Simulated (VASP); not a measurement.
Crystal: SiGe4.

```
CELL_PARAMETERS angstrom
2.83175 0.00000 0.00000
-1.41588 2.45237 0.00000
0.00000 0.00000 13.29591
ATOMIC_POSITIONS crystal
Si 0.00000 0.00000 0.50000
Ge 0.00000 0.00000 0.70000
Ge 0.00000 0.00000 0.90000
Ge 0.00000 0.00000 0.10000
Ge 0.00000 0.00000 0.30000
```

* Program: VASP 6.6.1
* Task: relaxation of cell and atoms
* Functional: PBE
* Potentials or basis: VASP PAW PBE potentials, release 64 (Si, Ge_d)
* Cutoff: 600 eV
* k mesh: 6 × 6 × 2
* Occupations: gaussian, width 0.1 eV
* Spin: no spin polarisation

At the start: pressure 1.4 GPa; volume 18.47 Å³/atom.

Problem. Where does the relaxation end?

Solution. Over 9 steps the energy falls by 29.1 meV/atom and the volume is 18.78 Å³/atom (+1.7 %); space group P6/mmm (No. 191, to 0.1 Å) before and after.

The path:
| step | energy change (eV) | largest force (eV/Å) | pressure (GPa) | volume (Å³) |
| --- | --- | --- | --- | --- |
| 1 | 0.0000 | 0.4563 | 1.44 | 92.33 |
| 2 | -0.0846 | 0.2129 | -0.10 | 94.39 |
| 3 | -0.1305 | 0.2599 | 0.23 | 93.61 |
| 4 | -0.1305 | 0.2626 | 0.23 | 93.58 |
| 5 | -0.1365 | 0.1975 | -0.02 | 93.92 |
| 6 | -0.1416 | 0.0806 | -0.62 | 94.70 |
| 7 | -0.1448 | 0.0640 | -0.18 | 94.12 |
| 8 | -0.1450 | 0.0601 | -0.06 | 93.99 |
| 9 | -0.1453 | 0.0361 | 0.00 | 93.88 |

Final structure:
```xyz
5
Lattice="2.8060 0.0000 0.0000 -1.4030 2.4301 0.0000 0.0000 0.0000 13.7678" Properties=species:S:1:pos:R:3 pbc="T T T"
Si    0.0000    0.0000    6.8839
Ge    1.4030    2.4301    9.5716
Ge    2.8060    0.0000   12.3743
Ge    0.0000    0.0000    1.3936
Ge    0.0000    0.0000    4.1963
```

Caveat: the k points lie up to 0.43 Å⁻¹ apart in the final cell; the highest band isn't always empty, so the run may have too few bands.

The PBE cell relaxation behind this (5 atoms in its input) took 2.8 min of wall time on one MPI rank of Intel Xeon 6975P-C (Granite Rapids). The command was `mpirun -np 1 vasp_std > vasp.out`. The host was shared with other jobs, which can slow a run.

Follow-up:

There is a warning in the output of the VASP run above:

```
Your highest band is occupied at some k-points! Unless you are
performing a calculation for an insulator or semiconductor, without
unoccupied bands, you have included TOO FEW BANDS!! Please increase
the parameter NBANDS in file INCAR to ensure that the highest band
is unoccupied at all k-points. It is always recommended to include
a few unoccupied bands to accelerate the convergence of
molecular-dynamics runs (even for insulators or semiconductors),
since the presence of unoccupied bands improves wavefunction
prediction and helps to suppress 'band-crossings'.
```

With 36 bands the highest one wasn't always empty. A run without an empty band can't tell whether further states should be occupied, and if they should, its results are off.

So the calculation was run again with this line in the INCAR, all else as before:

```
NBANDS = 51
```

The warning no longer appears.

|  | first run | second run |
| --- | --- | --- |
| relaxed volume per atom (Å³) | 18.78 | 18.78 |
| relaxed length of the first cell vector (Å) | 2.806 | 2.806 |
| relaxed length of the third cell vector (Å) | 13.768 | 13.769 |

Here the values hardly move, which could only be known by checking.

Both runs used VASP 6.6.1, the later one in a build with local bug fixes. The second took 7.3 min on one core of an Intel Xeon 6975P-C, on a shared host.
